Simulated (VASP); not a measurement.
# MgO (vib) (Fm-3m) in VASP: notebook

The runs below take MgO (vib) through relaxation of cell and atoms, single point, with LDA.

Program: VASP 6.6.1. These are calculated values, not measurements. Logs are shortened: lines on timing, memory, paths and dates and some standing lists are left out, and cuts for length are marked.

**Experimental background.**

From “Electronic structure of alkaline earth and post-transition metal oxides”, 2009, arxiv:0908.1581, for a bulk crystal of MgO: band gap 7.83 eV.

The runs below are set against these values where they give the same quantity.

**1. The cell of the first run**

It takes space group Fm-3m (No. 225, cubic). Conventional cell: a = 4.163 Å, b = 4.163 Å, c = 4.163 Å, α = 90.00°, β = 90.00°, γ = 90.00°. Within 2.8 Å of Mg (site symmetry m-3m) lie 6 O at 2.08 Å. O (site symmetry m-3m) has 6 Mg at 2.08 Å within 2.8 Å.

**2. Relaxation of cell and atoms, LDA**

INCAR reads:

```
SYSTEM = MgO
PREC = Accurate
ENCUT = 600
EDIFF = 1E-7
ISMEAR = 0
SIGMA = 0.02
LREAL = .FALSE.
LASPH = .TRUE.
NELM = 120
ALGO = Normal
ISIF = 3
LWAVE = .FALSE.
LCHARG = .FALSE.
IBRION = 2
NSW = 100
EDIFFG = -0.002
GGA_COMPAT = .FALSE.
NELMIN = 4
```

KPOINTS reads:

```
Automatic mesh
0
G
  8 8 8
  0 0 0
```

POSCAR reads:

```
MgO
1.0
    0.0000000000      2.0816499858      2.0816499858
    2.0816499858      0.0000000000      2.0816499858
    2.0816499858      2.0816499858      0.0000000000
Mg O
1 1
Direct
    0.0000000000      0.0000000000      0.0000000000
    0.5000000000      0.5000000000      0.5000000000
```

Potentials or basis: VASP PAW LDA potentials, release 64 (Mg_sv, O).

The run is started by

```
$ cat potpaw_LDA.64/Mg_sv/POTCAR potpaw_LDA.64/O/POTCAR > POTCAR
$ mpirun -np 1 vasp_std > vasp.out
```

OUTCAR:

```text
SYSTEM = MgO
   PREC = Accurate
   ENCUT = 600
   EDIFF = 1E-7
   ISMEAR = 0
   LREAL = .FALSE.
   LASPH = .TRUE.
   NELM = 120
   ISIF = 3
   IBRION = 2
   NSW = 100
   EDIFFG = -0.002
   NELMIN = 4

 ion  position               nearest neighbor table
   1  0.000  0.000  0.000-   2 2.08   2 2.08   2 2.08   2 2.08   2 2.08   2 2.08
   2  0.500  0.500  0.500-   1 2.08   1 2.08   1 2.08   1 2.08   1 2.08   1 2.08

  LATTYP: Found a face centered cubic cell.
 ALAT       =     4.1632999716

  Lattice vectors:

 A1 = (   0.0000000000,   2.0816499858,   2.0816499858)
 A2 = (   2.0816499858,   0.0000000000,   2.0816499858)
 A3 = (   2.0816499858,   2.0816499858,   0.0000000000)

Analysis of symmetry for initial positions (statically):
=====================================================================
 Subroutine PRICEL returns:
 Original cell was already a primitive cell.

 Routine SETGRP: Setting up the symmetry group for a
 face centered cubic supercell.

 Subroutine GETGRP returns: Found 48 space group operations
 (whereof 48 operations were pure point group operations)
 out of a pool of 48 trial point group operations.

The static configuration has the point symmetry O_h .

Analysis of symmetry for dynamics (positions and initial velocities):
=====================================================================
 Subroutine PRICEL returns:
 Original cell was already a primitive cell.

 Routine SETGRP: Setting up the symmetry group for a
 face centered cubic supercell.

 Subroutine GETGRP returns: Found 48 space group operations
 (whereof 48 operations were pure point group operations)
 out of a pool of 48 trial point group operations.

The dynamic configuration has the point symmetry O_h .

 Subroutine INISYM returns: Found 48 space group operations
 (whereof 48 operations are pure point group operations),
 and found     1 'primitive' translations

----------------------------------------------------------------------------------------

                                     Primitive cell

  volume of cell :      18.0407

  direct lattice vectors                    reciprocal lattice vectors
     0.000000000  2.081649986  2.081649986    -0.240194078  0.240194078  0.240194078
     2.081649986  0.000000000  2.081649986     0.240194078 -0.240194078  0.240194078
     2.081649986  2.081649986  0.000000000     0.240194078  0.240194078 -0.240194078

  length of vectors
     2.943897642  2.943897642  2.943897642     0.416028348  0.416028348  0.416028348

  position of ions in fractional coordinates (direct lattice)
     0.000000000  0.000000000  0.000000000
     0.500000000  0.500000000  0.500000000

  ion indices of the primitive-cell ions
   primitive index   ion index
                 1           1
                 2           2

----------------------------------------------------------------------------------------

 KPOINTS: Automatic mesh

Automatic generation of k-mesh.
 Grid dimensions read from file:
 generate k-points for:    8    8    8

 Generating k-lattice:

  Cartesian coordinates                     Fractional coordinates (reciprocal lattice)
    -0.030024260  0.030024260  0.030024260     0.125000000  0.000000000  0.000000000
     0.030024260 -0.030024260  0.030024260     0.000000000  0.125000000  0.000000000
     0.030024260  0.030024260 -0.030024260     0.000000000  0.000000000  0.125000000

  Length of vectors
     0.052003543  0.052003543  0.052003543

  Shift w.r.t. Gamma in fractional coordinates (k-lattice)
     0.000000000  0.000000000  0.000000000

 Subroutine IBZKPT returns following result:
 ===========================================

 Found     29 irreducible k-points:

 Following reciprocal coordinates:
            Coordinates               Weight
  0.000000  0.000000  0.000000      1.000000
  0.125000  0.000000  0.000000      8.000000
  0.250000  0.000000  0.000000      8.000000
  0.375000  0.000000  0.000000      8.000000
  0.500000  0.000000  0.000000      4.000000
  0.125000  0.125000  0.000000      6.000000
[... 16 lines left out ...]
  0.500000  0.250000  0.125000     48.000000
 -0.375000  0.250000  0.125000     24.000000
 [... further k-points ...]
   k-points           NKPTS =     29   k-points in BZ     NKDIM =     29   number of bands    NBANDS=     12
   number of dos      NEDOS =    301   number of ions     NIONS =      2
   total plane-waves  NPLWV =  13824
   dimension x,y,z NGX =    24 NGY =   24 NGZ =   24
   dimension x,y,z NGXF=    48 NGYF=   48 NGZF=   48
   ions per type =               1   1
   NGX,Y,Z   is equivalent  to a cutoff of  13.55, 13.55, 13.55 a.u.
   NGXF,Y,Z  is equivalent  to a cutoff of  27.11, 27.11, 27.11 a.u.
 SYSTEM =  MgO
   PREC   = accura    normal or accurate (medium, high low for compatibility)
   ISTART =      0    job   : 0-new  1-cont  2-samecut
   ICHARG =      2    charge: 1-file 2-atom 10-const
   ISPIN  =      1    spin polarized calculation?
   LNONCOLLINEAR =      F non collinear calculations
   LSORBIT =      F    spin-orbit coupling
   LASPH  =      T    aspherical Exc in radial PAW
   ENCUT  =  600.0 eV  44.10 Ry    6.64 a.u.   5.88  5.88  5.88*2*pi/ulx,y,z
   NELM   =    120;   NELMIN=  4; NELMDL= -5     # of ELM steps
   EDIFF  = 0.1E-06   stopping-criterion for ELM
   LREAL  =      F    real-space projection
   EDIFFG = -.2E-02   stopping-criterion for IOM
   NSW    =    100    number of steps for IOM
   IBRION =      2    ionic relax: 0-MD 1-quasi-New 2-CG
   NFREE  =      1    steps in history (QN), initial steepest desc. (CG)
   ISIF   =      3    stress and relaxation
   ISYM   =      2    0-nonsym 1-usesym 2-fastsym
   POTIM  = 0.5000    time-step for ionic-motion
   TEBEG  =    0.0;   TEEND  =   0.0 temperature during run
   PSTRESS=    0.0 pullay stress
   NELECT =      16.0000    total number of electrons
   NUPDOWN=      -1.0000    fix difference up-down
   EMIN   =  10.00;   EMAX   =-10.00  energy-range for DOS
   EFERMI =   0.00;   METHOD = LEGACY
   ISMEAR =     0;   SIGMA  =   0.02  broadening in eV -4-tet -1-fermi 0-gaus
   EFERMI_NEDOS =   21; number of points for ismear=-14 and -15
   IALGO  =     38    algorithm
   IMIX   =      4    mixing-type and parameters
     AMIX     =   0.40;   BMIX     =  1.00
     AMIX_MAG =   1.60;   BMIX_MAG =  1.00
  volume/ion in A,a.u.               =       9.02        60.87
  Fermi-wavevector in a.u.,A,eV,Ry     =   1.572886  2.972323 33.660391  2.473969
  Thomas-Fermi vector in A             =   2.674253
   LORBIT       =      0    0 simple, 1 ext, 2 COOP (PROOUT), +10 PAW based schemes
   GGA     = CA    functional components
   LHFCALC =     F    Hartree Fock is set to
   AEXX    =    0.0000 exact exchange contribution
   IVDW    =     0    specifies the selected vdW correction
   LEPSILON=     F    determine dielectric tensor
   LRPA    =     F    only Hartree local field effects (RPA)
 conjugate gradient relaxation of ions
 non-spin polarized calculation
 Gauss-broadening in eV      SIGMA  =   0.02
  energy-cutoff  :      600.00
  volume of cell :       18.04
 maximum number of plane-waves:       620
   NGX = 11   NGY = 11   NGZ = 11

--------------------------------------- Ionic step        1  -------------------------------------------

 number of electron      15.9999983 magnetization

 Free energy of the ion-electron system (eV)
  ---------------------------------------------------
  ext. energy  EPLUGINS =         0.00000000
  ---------------------------------------------------
  free energy    TOTEN  =       -13.24613585 eV

  energy without entropy =      -13.24613585  energy(sigma->0) =      -13.24613585

------------------------ aborting loop because EDIFF is reached ----------------------------------------

  FORCE on cell =-STRESS in cart. coord.  units (eV):
  Direction    XX          YY          ZZ          XY          YZ          ZX
  --------------------------------------------------------------------------------------
  -------------------------------------------------------------------------------------
  Total       -0.0141899     -0.0141899     -0.0141899     -0.0000000      0.0000000     -0.0000000
  in kB       -1.2601917     -1.2601917     -1.2601917     -0.0000000      0.0000000     -0.0000000
  external PRESSURE =      -1.2601917 kB  Pullay stress =       0.0000000 kB
[... 57 lines left out ...]
  energy  without entropy=      -13.2461345165  energy(sigma->0) =      -13.24613452

--------------------------------------- Ionic step        3  -------------------------------------------

 number of electron      15.9999983 magnetization

 Free energy of the ion-electron system (eV)
  ---------------------------------------------------
  ext. energy  EPLUGINS =         0.00000000
  ---------------------------------------------------
  free energy    TOTEN  =       -13.24613766 eV

  energy without entropy =      -13.24613766  energy(sigma->0) =      -13.24613766

 E-fermi :   3.0938     XC(G=0): -12.1175

 val. band max:        2.8477113048   @ k =   0.0000   0.0000   0.0000
 cond. band min:       7.8792548367   @ k =   0.0000   0.0000   0.0000
 fundamental gap:      5.0315435319
 Fermi energy:         3.0938262686

 k-point     1 :       0.0000    0.0000    0.0000
  band No.  band energies     occupation
      1     -68.3747      2.00000
      2     -35.8371      2.00000
      3     -35.8371      2.00000
      4     -35.8371      2.00000
      5     -14.3258      2.00000
      6       2.8477      2.00000
      7       2.8477      2.00000
      8       2.8477      2.00000
      9       7.8793      0.00000
     10      18.5631      0.00000
     11      18.5631      0.00000
     12      18.5631      0.00000
[... 331 lines left out ...]
 k-point    24 :      -0.3750    0.2500    0.1250
  band No.  band energies     occupation
      1     -68.3610      2.00000
      2     -35.9256      2.00000
      3     -35.8733      2.00000
      4     -35.8562      2.00000
      5     -12.6984      2.00000
      6      -1.3521      2.00000
      7       0.8032      2.00000
      8       1.7929      2.00000
      9      12.5967      0.00000
     10      15.1866      0.00000
     11      16.4692      0.00000
     12      19.8703      0.00000

 [... further k-points ...]
[... 5 lines left out ...]
  --------------------------------------------------------------------------------------
  -------------------------------------------------------------------------------------
  Total       -0.0001716     -0.0001716     -0.0001716     -0.0000000     -0.0000000     -0.0000000
  in kB       -0.0152439     -0.0152439     -0.0152439     -0.0000000     -0.0000000     -0.0000000
  external PRESSURE =      -0.0152439 kB  Pullay stress =       0.0000000 kB
[... 17 lines left out ...]
  FREE ENERGIE OF THE ION-ELECTRON SYSTEM (eV)
  ---------------------------------------------------
  free  energy   TOTEN  =       -13.2461376617 eV

  energy  without entropy=      -13.2461376617  energy(sigma->0) =      -13.24613766

 reached required accuracy - stopping structural energy minimisation
```

Wall time 4.8 s (1 thread of Intel Xeon 6975P-C (Granite Rapids), shared host); peak memory 0.12 GiB.

Results:

```yaml
Free_energy: -13.2461 eV
Relaxed_volume: 9.02 Å³/atom
Relaxed_cell: a = 2.944 Å, b = 2.944 Å, c = 2.944 Å, α = 60.00°, β = 60.00°, γ = 60.00°
Space_group_after_relaxing_to_0.05_Å: Fm-3m (No. 225)
Energy_gained_by_relaxing: 0.0 meV/atom
Ionic_steps: 3
Pressure_after_relaxing: 0.0 GPa
Band_gap_on_the_k_mesh: 5.03 eV, direct
```

Final structure:
```yaml
crystal:
  lattice:
    - [0.00000, 2.08138, 2.08138]
    - [2.08138, 0.00000, 2.08138]
    - [2.08138, 2.08138, 0.00000]
  atoms:
    - { symbol: Mg, position: [0.00000, 0.00000, 0.00000] }
    - { symbol: O, position: [0.50000, 0.50000, 0.50000] }
```

Caveat: the cutoff is under 1.25 times the usual one of these potentials, so pressure, stress and relaxed cells hold a basis-set (Pulay) error.

**3. Single point, LDA**

This run uses another cell than the first one, of 9.59 Å³/atom, 1.063 times its volume.

INCAR reads:

```
SYSTEM = MgO
PREC     = Accurate       ! precision mode
ENCUT    = 600            ! plane-wave cutoff, eV
EDIFF    = 1E-6           ! SCF threshold, eV
ISMEAR   = 0              ! smearing method
SIGMA    = 0.1            ! smearing width, eV
LREAL    = .FALSE.        ! projectors in reciprocal space
LASPH    = .TRUE.         ! aspherical terms in the spheres
NELM     = 120            ! most SCF steps
ALGO     = Normal         ! electronic algorithm
ISIF     = 2              ! what is computed and relaxed
LWAVE    = .FALSE.        ! write WAVECAR
LCHARG   = .FALSE.        ! write CHGCAR
NBANDS   = 15             ! bands
GGA_COMPAT= .FALSE.
```

KPOINTS reads:

```
regular mesh
0
G
  8 8 8
  0 0 0
```

POSCAR reads:

```
MgO
1.0
    0.0000000000      2.1245000000      2.1245000000
    2.1245000000      0.0000000000      2.1245000000
    2.1245000000      2.1245000000      0.0000000000
Mg O
1 1
Direct
    0.0000000000      0.0000000000      0.0000000000
    0.5000000000      0.5000000000      0.5000000000
```

Potentials or basis: VASP PAW LDA potentials, release 64 (Mg_sv, O).

The run is started by

```
$ cat potpaw_LDA.64/Mg_sv/POTCAR potpaw_LDA.64/O/POTCAR > POTCAR
$ mpirun -np 1 vasp_std > vasp.out
```

OUTCAR:

```text
SYSTEM = MgO
   PREC = Accurate
   ENCUT = 600
   EDIFF = 1E-6
   ISMEAR = 0
   LREAL = .FALSE.
   LASPH = .TRUE.
   NELM = 120
   ISIF = 2

 ion  position               nearest neighbor table
   1  0.000  0.000  0.000-   2 2.12   2 2.12   2 2.12   2 2.12   2 2.12   2 2.12
   2  0.500  0.500  0.500-   1 2.12   1 2.12   1 2.12   1 2.12   1 2.12   1 2.12

  LATTYP: Found a face centered cubic cell.
 ALAT       =     4.2490000000

  Lattice vectors:

 A1 = (   0.0000000000,   2.1245000000,   2.1245000000)
 A2 = (   2.1245000000,   0.0000000000,   2.1245000000)
 A3 = (   2.1245000000,   2.1245000000,   0.0000000000)

Analysis of symmetry for initial positions (statically):
=====================================================================
 Subroutine PRICEL returns:
 Original cell was already a primitive cell.

 Routine SETGRP: Setting up the symmetry group for a
 face centered cubic supercell.

 Subroutine GETGRP returns: Found 48 space group operations
 (whereof 48 operations were pure point group operations)
 out of a pool of 48 trial point group operations.

The static configuration has the point symmetry O_h .

Analysis of symmetry for dynamics (positions and initial velocities):
=====================================================================
 Subroutine PRICEL returns:
 Original cell was already a primitive cell.

 Routine SETGRP: Setting up the symmetry group for a
 face centered cubic supercell.

 Subroutine GETGRP returns: Found 48 space group operations
 (whereof 48 operations were pure point group operations)
 out of a pool of 48 trial point group operations.

The dynamic configuration has the point symmetry O_h .

 Subroutine INISYM returns: Found 48 space group operations
 (whereof 48 operations are pure point group operations),
 and found     1 'primitive' translations

----------------------------------------------------------------------------------------

                                     Primitive cell

  volume of cell :      19.1779

  direct lattice vectors                    reciprocal lattice vectors
     0.000000000  2.124500000  2.124500000    -0.235349494  0.235349494  0.235349494
     2.124500000  0.000000000  2.124500000     0.235349494 -0.235349494  0.235349494
     2.124500000  2.124500000  0.000000000     0.235349494  0.235349494 -0.235349494
[... 114 lines left out ...]
   LRPA    =     F    only Hartree local field effects (RPA)
 non-spin polarized calculation
 Gauss-broadening in eV      SIGMA  =   0.10
  energy-cutoff  :      600.00
  volume of cell :       19.18
 maximum number of plane-waves:       652
   NGX = 13   NGY = 13   NGZ = 13

 number of electron      16.0000028 magnetization

 Free energy of the ion-electron system (eV)
  ---------------------------------------------------
  ext. energy  EPLUGINS =         0.00000000
  ---------------------------------------------------
  free energy    TOTEN  =       -13.21663064 eV

  energy without entropy =      -13.21663064  energy(sigma->0) =      -13.21663064

 E-fermi :   3.0105     XC(G=0): -11.7989

 val. band max:        2.4002267020   @ k =   0.0000   0.0000   0.0000
 cond. band min:       6.8308168272   @ k =   0.0000   0.0000   0.0000
 fundamental gap:      4.4305901251
 Fermi energy:         3.0104800843

 k-point     1 :       0.0000    0.0000    0.0000
  band No.  band energies     occupation
      1     -69.0243      2.00000
      2     -36.4942      2.00000
      3     -36.4942      2.00000
      4     -36.4942      2.00000
      5     -14.4527      2.00000
      6       2.4002      2.00000
      7       2.4002      2.00000
      8       2.4002      2.00000
      9       6.8308      0.00000
     10      17.7810      0.00000
     11      17.7810      0.00000
     12      17.7810      0.00000
     13      21.7393      0.00000
     14      23.3438      0.00000
[... 401 lines left out ...]
      2     -36.5630      2.00000
      3     -36.5228      2.00000
      4     -36.5094      2.00000
      5     -13.0055      2.00000
      6      -1.5577      2.00000
      7       0.4941      2.00000
      8       1.4295      2.00000
      9      11.7210      0.00000
     10      14.1614      0.00000
     11      15.3679      0.00000
     12      18.6812      0.00000
     13      22.3498      0.00000
     14      23.8013      0.00000
     15      27.8007      0.00000

 [... further k-points ...]
[... 5 lines left out ...]
  --------------------------------------------------------------------------------------
  -------------------------------------------------------------------------------------
  Total       -1.1361677     -1.1361677     -1.1361677      0.0000000     -0.0000000      0.0000000
  in kB      -94.9189277    -94.9189277    -94.9189277      0.0000000     -0.0000000      0.0000000
  external PRESSURE =     -94.9189277 kB  Pullay stress =       0.0000000 kB

 VOLUME and BASIS-vectors are now :
 -----------------------------------------------------------------------------
  energy-cutoff  :      600.00
  volume of cell :       19.18
      direct lattice vectors                 reciprocal lattice vectors
     0.000000000  2.124500000  2.124500000    -0.235349494  0.235349494  0.235349494
     2.124500000  0.000000000  2.124500000     0.235349494 -0.235349494  0.235349494
     2.124500000  2.124500000  0.000000000     0.235349494  0.235349494 -0.235349494

 POSITION                                       TOTAL-FORCE (eV/Angst)
 -----------------------------------------------------------------------------------
      0.00000      0.00000      0.00000         0.000000      0.000000     -0.000000
      2.12450      2.12450      2.12450         0.000000     -0.000000      0.000000
 -----------------------------------------------------------------------------------
    total drift:                                0.000000     -0.000000     -0.000000

  FREE ENERGIE OF THE ION-ELECTRON SYSTEM (eV)
  ---------------------------------------------------
  free  energy   TOTEN  =       -13.2166306388 eV

  energy  without entropy=      -13.2166306388  energy(sigma->0) =      -13.21663064
```

stdout:

```text
POSCAR found type information on POSCAR MgO
 POSCAR found :  2 types and       2 ions
 scaLAPACK will be used
 LDA part: xc-table for (Slater(with rela. corr.)+CA(PZ))
 , standard interpolation
 POSCAR, INCAR and KPOINTS ok, starting setup
 FFT: planning ... GRIDC
 FFT: planning ... GRID_SOFT
 FFT: planning ... GRID
 WAVECAR not read
 entering main loop
```

Run time: 5.2 s. Hardware: 1 thread of AMD EPYC 9R45 (Zen 5), shared host; peak memory 0.09 GiB.

What came out:

| Quantity | Value |
| --- | --- |
| Free energy | -13.2166 eV |
| Pressure | -9.5 GPa |
| Band gap on the k mesh | 4.43 eV, direct |

Levels at points of the mesh, in eV from the valence-band top:
| k point | band 6 | band 7 | band 8 | band 9 | band 10 | band 11 |
| --- | --- | --- | --- | --- | --- | --- |
| (0.00, 0.00, 0.00) | 0.00 | 0.00 | 0.00 | 4.43 | 15.38 | 15.38 |
| (0.50, 0.00, 0.00) | -4.57 | -0.64 | -0.64 | 7.58 | 12.13 | 15.74 |
| (0.50, 0.50, 0.00) | -4.02 | -1.33 | -1.33 | 8.86 | 9.48 | 12.62 |

Caveat: the cutoff is under 1.25 times the usual one of these potentials, so pressure, stress and relaxed cells hold a basis-set (Pulay) error. Expect the measured gap to be larger: semilocal functionals such as LDA lack the derivative discontinuity.

[end of part 1 of 2]

A second look at the settings:

A setting needs another look in some of the VASP runs behind these results. With these potentials the plane-wave cutoff is too low for an accurate stress. An incomplete basis shows most in the stress, where it acts as a false pressure (Pulay stress), and so also in a relaxed cell. The usual choice for stresses is about 1.3 times the largest ENMAX.

The runs in the next table were repeated with the change shown and all else as before. No other runs are compared here.

| run | change | quantity | first run | second run |
| --- | --- | --- | --- | --- |
| MgO, LDA, 8×8×8 mesh, Mg_sv, fixed geometry | ENCUT 600 → 650 | pressure (GPa) | -9.49 | -9.85 |
| MgO, LDA, 8×8×8 mesh, Mg_sv, relaxed cell | ENCUT 600 → 650 | relaxed volume per atom (Å³) | 9.02 | 9.00 |

As far as this setting goes, the second runs' values are the better ones. The other settings and the input cells are as before, and weren't tested. What the text above works out from the first values needs another look.

All runs used VASP 6.6.1, the later ones in a build with local bug fixes that don't change this comparison. The second runs took 4.7 s to 9.6 s each on one core of an Intel Xeon, on a shared host.
